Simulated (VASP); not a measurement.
# Quasiparticle energies of C (Diamond) in VASP, part 7 of 7

Wanted: how far GW moves the Kohn-Sham levels of C (Diamond). The cell has space group Fd-3m. The start is a cell from a database of measured crystal structures.

VASP 6.6.1, plane waves and PAW; the level of theory is named at each step.

So far, quasiparticle gap on the mesh (eV): step 4 (evGW0, evGW0 on LDA) 5.56; step 5 (evGW, evGW on LDA) 5.80; step 6 (QPGW0, QPGW0 on LDA) 5.57.

### 10. G0W0

This step: G0W0 on HSE06; plane waves and PAW (C_GW) (VASP 6.6.1).

One pass of GW corrects the levels to first order, with G and W from the starting orbitals.

INCAR

```
SYSTEM = C
PREC = Accurate
ENCUT = 440
ISMEAR = 0
SIGMA = 0.01
LREAL = .FALSE.
LHFCALC = .TRUE.
AEXX = 0.25
GGA = PE
HFSCREEN = 0.2
LASPH = .TRUE.
NBANDS = 64
PRECFOCK = Fast
ALGO = EVGW0
NELMGW = 1
ENCUTGW = 180
NOMEGA = 48
NBANDSGW = 12
LWAVE = .FALSE.
LCHARG = .FALSE.
```

POSCAR

```
C
1.0
    0.0000000000      1.7833700000      1.7833700000
    1.7833700000      0.0000000000      1.7833700000
    1.7833700000      1.7833700000      0.0000000000
C
2
Direct
    0.7500000000      0.7500000000      0.7500000000
    0.5000000000      0.5000000000      0.5000000000
```

KPOINTS

```
Automatic mesh
0
Gamma
8 8 8
0 0 0
```

The projector-augmented-wave data sets are C_GW (LDA family, release 64).

The WAVECAR or CHGCAR of an earlier step is read.

Command:

```bash
$ mpirun -np 4 vasp_std
```

Log:

```text
[banner, memory and clock lines left out]
running    4 mpi-ranks, on    1 nodes
 distrk:  each k-point on    4 cores,    1 groups
 distr:  one band on    1 cores,    4 groups

 POSCAR found type information on POSCAR C
 POSCAR found :  1 types and       2 ions
 [... a notice as in an earlier step ...]

 [... a notice as in an earlier step ...]

 LDA part: xc-table for (Slater+PW92), standard interpolation
 found WAVECAR, reading the header
 POSCAR, INCAR and KPOINTS ok, starting setup
 FFT: planning ... GRIDC
 FFT: planning ... GRID_SOFT
 FFT: planning ... GRID
 reading WAVECAR
 the WAVECAR file was read successfully
 initial charge from wavefunction
 available memory per node:    175.54 GB, setting MAXMEM to    179751

 The Fermi energy was updated, please check that it is located mid-gap
 values below the HOMO (VB) or above the LUMO (CB) will cause erroneous energies
 E-fermi :  12.0084

 calculate exact exchange contribution
 the WAVEDER file was read successfully
energies w=
    0.000    0.000    1.272    0.000    2.538    0.000    3.794    0.000
    5.036    0.000    6.260    0.000    7.465    0.000    8.647    0.000
    9.808    0.000   10.947    0.000   12.066    0.000   13.167    0.000
   14.252    0.000   15.324    0.000   16.386    0.000   17.442    0.000
   18.497    0.000   19.554    0.000   20.617    0.000   21.693    0.000
   22.785    0.000   23.901    0.000   25.046    0.000   26.229    0.000
   27.457    0.000   28.739    0.000   30.086    0.000   31.512    0.000
   33.031    0.000   34.662    0.000   36.426    0.000   38.349    0.000
   40.465    0.000   42.815    0.000   45.454    0.000   48.448    0.000
   51.889    0.000   55.899    0.000   60.647    0.000   66.370    0.000
   73.418    0.000   82.319    0.000   93.923    0.000  109.672    0.000
  132.243    0.000  167.209    0.000  228.432    0.000  362.583    0.000
 responsefunction array rank=      72
 LDA part: xc-table for (Slater+PW92), standard interpolation

 min. memory requirement per mpi rank    170.0 MB, per node    680.0 MB

 allocating  12 responsefunctions rank=    72
 shmem allocating  48 responsefunctions rank=    72
 response function shared by NCSHMEM nodes    1
 Doing           12  frequencies on each core in blocks of           48
NQ=   1    0.0000    0.0000    0.0000,
|.........|.........|.........|.........|.........|.........|.........|.........
 performed        290000 updates of chi_q(r,r)
 total number of BLAS operations          8.08 Gflops
NQ=   2    0.1250    0.0000    0.0000,
|.........|.........|.........|.........|.........|.........|.........|.........
 performed        793000 updates of chi_q(r,r)
 total number of BLAS operations         23.58 Gflops
NQ=   3    0.2500    0.0000    0.0000,
|.........|.........|.........|.........|.........|.........|.........|.........
 performed       1296000 updates of chi_q(r,r)
 total number of BLAS operations         39.07 Gflops
NQ=   4    0.3750    0.0000    0.0000,
|.........|.........|.........|.........|.........|.........|.........|.........
 performed       1799000 updates of chi_q(r,r)
 total number of BLAS operations         55.58 Gflops
NQ=   5    0.5000    0.0000    0.0000,
|.........|.........|.........|.........|.........|.........|.........|.........
 performed       2216000 updates of chi_q(r,r)
 total number of BLAS operations         71.96 Gflops
NQ=   6    0.1250    0.1250    0.0000,
|.........|.........|.........|.........|.........|.........|.........|.........
 performed       2707000 updates of chi_q(r,r)
 total number of BLAS operations         86.11 Gflops
NQ=   7    0.2500    0.1250    0.0000,
|.........|.........|.........|.........|.........|.........|.........|.........
 performed       3524000 updates of chi_q(r,r)
 total number of BLAS operations        111.24 Gflops
NQ=   8    0.3750    0.1250    0.0000,
|.........|.........|.........|.........|.........|.........|.........|.........
 performed       4341000 updates of chi_q(r,r)
 total number of BLAS operations        136.37 Gflops
NQ=   9    0.5000    0.1250    0.0000,
|.........|.........|.........|.........|.........|.........|.........|.........
 performed       5158000 updates of chi_q(r,r)
 total number of BLAS operations        163.99 Gflops
NQ=  10   -0.3750    0.1250    0.0000,
|.........|.........|.........|.........|.........|.........|.........|.........
 performed       5975000 updates of chi_q(r,r)
 total number of BLAS operations        190.77 Gflops
NQ=  11   -0.2500    0.1250    0.0000,
|.........|.........|.........|.........|.........|.........|.........|.........
 performed       6792000 updates of chi_q(r,r)
 total number of BLAS operations        215.90 Gflops
NQ=  12   -0.1250    0.1250    0.0000,
|.........|.........|.........|.........|.........|.........|.........|.........
 performed       7461000 updates of chi_q(r,r)
 total number of BLAS operations        235.83 Gflops
NQ=  13    0.2500    0.2500    0.0000,
|.........|.........|.........|.........|.........|.........|.........|.........
 performed       7952000 updates of chi_q(r,r)
 total number of BLAS operations        249.99 Gflops
NQ=  14    0.3750    0.2500    0.0000,
|.........|.........|.........|.........|.........|.........|.........|.........
 performed       8769000 updates of chi_q(r,r)
 total number of BLAS operations        276.76 Gflops
NQ=  15    0.5000    0.2500    0.0000,
|.........|.........|.........|.........|.........|.........|.........|.........
 performed       9586000 updates of chi_q(r,r)
 total number of BLAS operations        302.71 Gflops
NQ=  16   -0.3750    0.2500    0.0000,
|.........|.........|.........|.........|.........|.........|.........|.........
 performed      10403000 updates of chi_q(r,r)
 total number of BLAS operations        327.03 Gflops
NQ=  17   -0.2500    0.2500    0.0000,
|.........|.........|.........|.........|.........|.........|.........|.........
 performed      11072000 updates of chi_q(r,r)
 total number of BLAS operations        345.68 Gflops
NQ=  18    0.3750    0.3750    0.0000,
|.........|.........|.........|.........|.........|.........|.........|.........
 performed      11563000 updates of chi_q(r,r)
 total number of BLAS operations        361.79 Gflops
NQ=  19    0.5000    0.3750    0.0000,
|.........|.........|.........|.........|.........|.........|.........|.........
 performed      12380000 updates of chi_q(r,r)
 total number of BLAS operations        386.92 Gflops
NQ=  20   -0.3750    0.3750    0.0000,
|.........|.........|.........|.........|.........|.........|.........|.........
 performed      13049000 updates of chi_q(r,r)
 total number of BLAS operations        410.97 Gflops
NQ=  21    0.5000    0.5000    0.0000,
|.........|.........|.........|.........|.........|.........|.........|.........
 performed      13425000 updates of chi_q(r,r)
 total number of BLAS operations        423.30 Gflops
NQ=  22    0.3750    0.2500    0.1250,
|.........|.........|.........|.........|.........|.........|.........|.........
 performed      14328000 updates of chi_q(r,r)
 total number of BLAS operations        450.19 Gflops
NQ=  23    0.5000    0.2500    0.1250,
|.........|.........|.........|.........|.........|.........|.........|.........
 performed      15360000 updates of chi_q(r,r)
 total number of BLAS operations        481.93 Gflops
NQ=  24   -0.3750    0.2500    0.1250,
|.........|.........|.........|.........|.........|.........|.........|.........
 performed      16207000 updates of chi_q(r,r)
 total number of BLAS operations        508.00 Gflops
NQ=  25    0.5000    0.3750    0.1250,
|.........|.........|.........|.........|.........|.........|.........|.........
 performed      17110000 updates of chi_q(r,r)
 total number of BLAS operations        535.78 Gflops
NQ=  26   -0.3750    0.3750    0.1250,
|.........|.........|.........|.........|.........|.........|.........|.........
 performed      18142000 updates of chi_q(r,r)
 total number of BLAS operations        567.52 Gflops
NQ=  27   -0.2500    0.3750    0.1250,
|.........|.........|.........|.........|.........|.........|.........|.........
 performed      18989000 updates of chi_q(r,r)
 total number of BLAS operations        592.76 Gflops
NQ=  28   -0.3750    0.5000    0.1250,
|.........|.........|.........|.........|.........|.........|.........|.........
 performed      19660000 updates of chi_q(r,r)
 total number of BLAS operations        613.40 Gflops
NQ=  29   -0.2500    0.5000    0.2500,
|.........|.........|.........|.........|.........|.........|.........|.........
 performed      20145000 updates of chi_q(r,r)
 total number of BLAS operations        625.58 Gflops
 resolving degeneracies of screened two electron integrals

 calculate QP shifts <psi_nk| G(iteration)W_0 |psi_nk>: iteration 1
 entering main loop
```

The job ended after 1.8 min (4 MPI ranks of AMD EPYC 7R43, shared host; peak memory 1.1 GiB).

From OUTCAR (step 10):

```text
   NELECT =       8.0000    total number of electrons

 E-fermi :  12.0084

 QP shifts <psi_nk| G(iteration)W_0 |psi_nk>: iteration 1
 for sc-GW calculations column KS-energies equals QP-energies in previous step
 and V_xc(KS)=  KS-energies - (<T + V_ion + V_H > + <T+V_H+V_ion>^1  + <V_x>^1)
 k-point   1 :       0.0000    0.0000    0.0000
  band No.  KS-energies  QP-energies   sigma(KS)   V_xc(KS)     V^pw_x(r,r')   Z            occupation Imag(sigma)
      1     -14.1688     -14.0465     -17.3027     -17.4605     -25.4433       0.7749       2.0000       1.3366
      2       9.3601       9.1113     -17.6340     -17.3396     -19.2065       0.8452       2.0000       0.0697
      3       9.3601       9.1113     -17.6340     -17.3396     -19.2065       0.8452       2.0000       0.0697
      4       9.3601       9.1113     -17.6340     -17.3396     -19.2065       0.8452       2.0000       0.0697
      5      16.3534      16.8969     -13.9773     -14.6225      -9.2576       0.8423       0.0000      -0.0933
      6      16.3534      16.8969     -13.9773     -14.6225      -9.2576       0.8423       0.0000      -0.0933
      7      16.3534      16.8969     -13.9773     -14.6225      -9.2576       0.8423       0.0000      -0.0933
      8      24.6001      24.7413     -14.7249     -14.9025      -7.7169       0.7945       0.0000      -0.2136
    ...

 k-point   2 :       0.1250    0.0000    0.0000
  band No.  KS-energies  QP-energies   sigma(KS)   V_xc(KS)     V^pw_x(r,r')   Z            occupation Imag(sigma)
      1     -13.7015     -13.5800     -17.2982     -17.4547     -25.3351       0.7766       2.0000       1.2834
      2       6.7618       6.4831     -17.3582     -17.0252     -19.5002       0.8369       2.0000       0.0865
      3       8.6700       8.4213     -17.5311     -17.2360     -19.2436       0.8428       2.0000       0.0731
      4       8.6700       8.4213     -17.5311     -17.2360     -19.2436       0.8428       2.0000       0.0731
      5      17.2741      17.8142     -14.0643     -14.7078      -9.1305       0.8392       0.0000      -0.1001
      6      17.2741      17.8142     -14.0643     -14.7078      -9.1305       0.8392       0.0000      -0.1001
      7      17.6727      18.1560     -14.1767     -14.7531      -9.2248       0.8384       0.0000      -0.1017
      8      25.0076      25.1715     -14.5322     -14.7386      -7.4518       0.7943       0.0000      -0.2225
    ...

[... 9 parts as in an earlier step ...]

[... 7 further parts left out ...]
```

This step gave:

```yaml
quasiparticle_gap_on_the_mesh: 5.825 eV
smallest_direct_quasiparticle_gap_on_the_mesh: 7.786 eV
gap_of_the_starting_orbitals_on_the_mesh: 5.297 eV
```

GW takes the gap from 5.297 to 5.825 eV. That is +442 meV against the one-shot pass on LDA. The value holds for 64 bands, ENCUTGW = 180 eV and this mesh, and isn't shown to be converged in them.

### 11. Summary

This step: GW series: evGW0 on LDA, evGW on LDA, QPGW0 on LDA, G0W0 on HSE06; plane waves and PAW (VASP 6.6.1).

No new run; the numbers come from the runs before.

Cost is wall time times ranks on a shared host, with the step that makes the empty bands. GW runs:

| level | bands | ENCUTGW (eV) | NOMEGA | k mesh | starting gap (eV) | quasiparticle gap (eV) | direct gap (eV) | cost (core minutes) |
| --- | --- | --- | --- | --- | --- | --- | --- | --- |
| evGW0 on LDA | 64 | 180 | 48 | 8x8x8 | 4.103 | 5.556 | 7.511 | 30.43 |
| evGW on LDA | 64 | 180 | 48 | 8x8x8 | 4.103 | 5.801 | 7.773 | 33.23 |
| QPGW0 on LDA | 64 | 180 | 48 | 8x8x8 | 4.103 | 5.568 | 7.483 | 132.7 |
| G0W0 on HSE06 | 64 | 180 | 48 | 8x8x8 | 5.297 | 5.825 | 7.786 | 24.8 |

### 12. Summary of results

```yaml
evgw0_on_lda_64_bands_encutgw_180_ev_nomega_48_mesh_8x8x8: 4.103 → 5.556 eV
evgw_on_lda_64_bands_encutgw_180_ev_nomega_48_mesh_8x8x8: 4.103 → 5.801 eV
qpgw0_on_lda_64_bands_encutgw_180_ev_nomega_48_mesh_8x8x8: 4.103 → 5.568 eV
g0w0_on_hse06_64_bands_encutgw_180_ev_nomega_48_mesh_8x8x8: 5.297 → 5.825 eV
```

In words: evGW0 gives a quasiparticle gap of 5.556 eV on the mesh, 1.45 eV over the LDA gap on the same mesh. On mesh and path the starting valence top lies at Γ and the conduction bottom at (0.364, 0, 0.364), so the starting gap is indirect. At the starting level the gap on the GW mesh lies within 20 meV of that on the path. Over the final values of the levels run here the gap spans 5.56 to 5.83 eV. In evGW0 the first pass, which is the one-shot result, gives 5.383 eV and pass 4 gives 5.556 eV; the last pass changed the gap by +3 meV, so the loop is converged. In evGW the first pass, which is the one-shot result, gives 5.383 eV and pass 4 gives 5.801 eV; the last pass changed the gap by +20 meV, so more passes would move it further. In QPGW0 the first pass gives 5.348 eV and pass 4 gives 5.568 eV; the last pass changed the gap by +22 meV, so more passes would move it further. One-shot gaps: 5.383 eV from LDA and 5.825 eV from HSE06. The starting gaps span 1.19 eV and the one-shot gaps 0.44 eV. Bands, response cutoff and mesh weren't tested for convergence. The given cell is kept, although it stands at -18.2 GPa at LDA and ENCUT = 440 eV, which holds the mismatch of the given cell with this functional, any error of the entry itself and any basis-set error. A pressure this large can come from the functional, from the basis set at a fixed cutoff or from the given cell; in a stiff crystal it means a small strain, in a soft one a large. Not tabulated here, as repeats of values shown or as unfit to read for their mesh, reference level or band range: eps2 curves (empty bands); eps1 curves and static values (empty bands); gaps (empty bands).

### Correction: the frequency grid was too coarse

The main run discussed here is from an earlier part, so its input isn't shown above.

VASP gave no warning about it, but the frequency grid of the run of evGW0 on LDA for C with 64 bands and a gap of 5.556 eV is coarse. With NOMEGA = 48 and the range left to VASP, the grid reaches 346 eV, and near 10 eV its points lie 1.09 eV apart. Unless CSHIFT is set, fewer frequencies also mean a wider broadening of the response, and a wide broadening shifts the quasiparticle levels.

The cure is more frequencies, with the end of the grid's dense part (OMEGAMAX) set by hand. CSHIFT is fixed as well, or the broadening would change with every grid. After a fresh ground state and empty bands, the GW step runs with these changes:

```diff
-NOMEGA = 48
+NOMEGA = 384
+MAXMEM = 1400
+OMEGAMAX = 30
+CSHIFT = 0.2
```

MAXMEM only caps each rank's memory. All runs of the test:

| run | NOMEGA | OMEGAMAX (eV) | CSHIFT (eV) | spacing near 10 eV (eV) | gap (eV) | wall time |
| --- | --- | --- | --- | --- | --- | --- |
| first run | 48 | default | default | 1.09 | 5.556 | 7.6 min |
| the same again | 48 | default | default | 1.09 | 5.557 | 5.4 min |
| test | 192 | 30 | 0.4 | 0.31 | 5.547 | 5.6 min |
| test | 192 | 30 | 0.2 | 0.31 | 5.539 | 5.4 min |
| rerun | 384 | 30 | 0.2 | 0.15 | 5.540 | 5.8 min |

Doubling the grid from 192 to 384 points moves the gap by under 1 meV. Halving the broadening from 0.4 to 0.2 eV moves it by 8 meV. So the frequency integration is now good to about 0.02 eV. The first run was on 4 MPI ranks of AMD EPYC 7R43 (Zen 3), shared host. The new runs used another build of VASP 6.6.1, on 8 MPI ranks of AMD EPYC (Zen 3) in a virtual machine, shared host.

Each of these GW runs was repeated in this way:

| run | first gap (eV) | rerun (eV) | change (eV) | direct gap (eV) | NOMEGA | last doubling (eV) | wall time, on various hosts |
| --- | --- | --- | --- | --- | --- | --- | --- |
| evGW0 on LDA | 5.556 | 5.540 | -0.017 | 7.511 → 7.497 | 48 → 384 | 0.000 | 7.6 min (4 ranks) → 5.8 min (8 ranks) |
| evGW on LDA | 5.801 | 5.791 | -0.010 | 7.773 → 7.765 | 48 → 384 | 0.000 | 8.3 min (4 ranks) → 5.9 min (8 ranks) |
| QPGW0 on LDA | 5.568 | 5.502 | -0.065 | 7.483 → 7.338 | 48 → 384 | -0.003 | 33 min (4 ranks) → 18 min (4 ranks) |
| G0W0 on HSE06 (step 10) | 5.825 | 5.814 | -0.011 | 7.786 → 7.776 | 48 → 384 | 0.000 | 1.8 min (4 ranks) → 2 min (8 ranks) |

The gaps move by -0.065 to -0.010 eV. The reruns' values replace the first ones, but for the doubts below. Any other number above that rests on the quasiparticle levels is still that of the coarse grid. Convergence in the bands, the response cutoff and the k mesh is a separate matter, which this test doesn't settle.

- QPGW0 on LDA. Iterated levels are sensitive to grid and broadening: over the finer runs of its series the gap ranges from 5.48 to 5.54 eV and the direct gap from 7.13 to 7.41 eV, so the rerun's is at least that uncertain.

[Lines on the potential files, build, host, timing and source positions are cut from VASP's logs without a mark.]

[Logs are printed without paths, hosts, clocks, repeated set-up lines and the standing remarks that a program may print on its own settings, such as how far it seeks lower states.]

[Hosts, paths, dates, database ids (printed as entryN), source tags and the programs' standing remarks are cut or masked in the printed files.]

[Pressures printed for these runs are not shown converged in the cutoff: they can be off by several GPa and have the wrong sign.]

[In band tables of VASP the shares of atoms and orbitals are scaled to a sum of 1 inside the atoms' spheres.]
